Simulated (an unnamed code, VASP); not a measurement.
**B3As: VASP beside the unnamed code**

```
B As
1.0
     4.79748    0.00000    0.00000
     0.00000    4.79748    0.00000
     0.00000    0.00000    4.79748
B As
6 2
Direct
  0.25000 0.00000 0.50000
  0.75000 0.00000 0.50000
  0.50000 0.25000 0.00000
  0.50000 0.75000 0.00000
  0.00000 0.50000 0.25000
  0.00000 0.50000 0.75000
  0.00000 0.00000 0.00000
  0.50000 0.50000 0.50000
```

Alike in both runs: task relaxation of cell and atoms; functional PBE; k mesh 4 × 4 × 4; occupations gaussian, width 0.1 eV; no spin polarisation.

```csv
,VASP,unnamed code
version,VASP 6.6.1,unnamed code
potentials or method,"VASP PAW PBE potentials, release 64 (B, As), cutoff 600 eV","scalar-relativistic, plane waves, PAW"
valence electrons in the cell,28,48
```

The unnamed code gave:

| Quantity | Value |
| --- | --- |
| gap on the k mesh at the Fermi level, each at its own relaxed structure (eV) | none |
| relaxed volume (Å³/atom) | 9.79 |
| relaxed cell length with the largest relative difference (Å) | 4.279 |

Task: Estimate VASP's values.

Result: gap on the k mesh at the Fermi level, each at its own relaxed structure (eV): none; relaxed volume (Å³/atom): 9.77; relaxed cell length with the largest relative difference (Å): 4.276.

A gap of «none» marks a metal or a gap that the smearing closes. VASP's potentials hold 28 valence electrons a cell and the unnamed code's 48, so a difference there can come from the potentials and not from the codes.

Noted on VASP's run: the volume moved by over 15 %; too few bands were computed for a metal, which may touch its energy and stress.

Run times:

- unnamed code: 29 s of wall time on 1 thread of an Intel Xeon at 2.5 GHz (Skylake/Cascade Lake), started by `dft run input.yaml --threads 1 --pin off --max-ram 2560MiB --backend cpu --events-out ev --progress --plain --runs-dir out`.

Each time is that of a single run on a host shared with other jobs, which can slow it. The unnamed code's time covers its whole relaxation, of 6 steps. The unnamed code was a development build.

A second look at the settings:

The output of the VASP run above holds a warning:

```
Your highest band is occupied at some k-points! Unless you are
performing a calculation for an insulator or semiconductor, without
unoccupied bands, you have included TOO FEW BANDS!! Please increase
the parameter NBANDS in file INCAR to ensure that the highest band
is unoccupied at all k-points. It is always recommended to include
a few unoccupied bands to accelerate the convergence of
molecular-dynamics runs (even for insulators or semiconductors),
since the presence of unoccupied bands improves wavefunction
prediction and helps to suppress 'band-crossings'.
```

With 19 bands the highest one wasn't always empty. A run without an empty band can't tell whether further states should be occupied, and if they should, its results are off.

The run was repeated with this line in the INCAR, all else as before:

```
NBANDS = 27
```

The warning no longer appears.

|  | first run | second run |
| --- | --- | --- |
| relaxed volume per atom (Å³) | 9.77 | 9.77 |
| relaxed length of the first cell vector (Å) | 4.276 | 4.276 |

Here the values hardly move, which could only be known by checking.

Both runs used VASP 6.6.1, the later one in a build with local bug fixes.
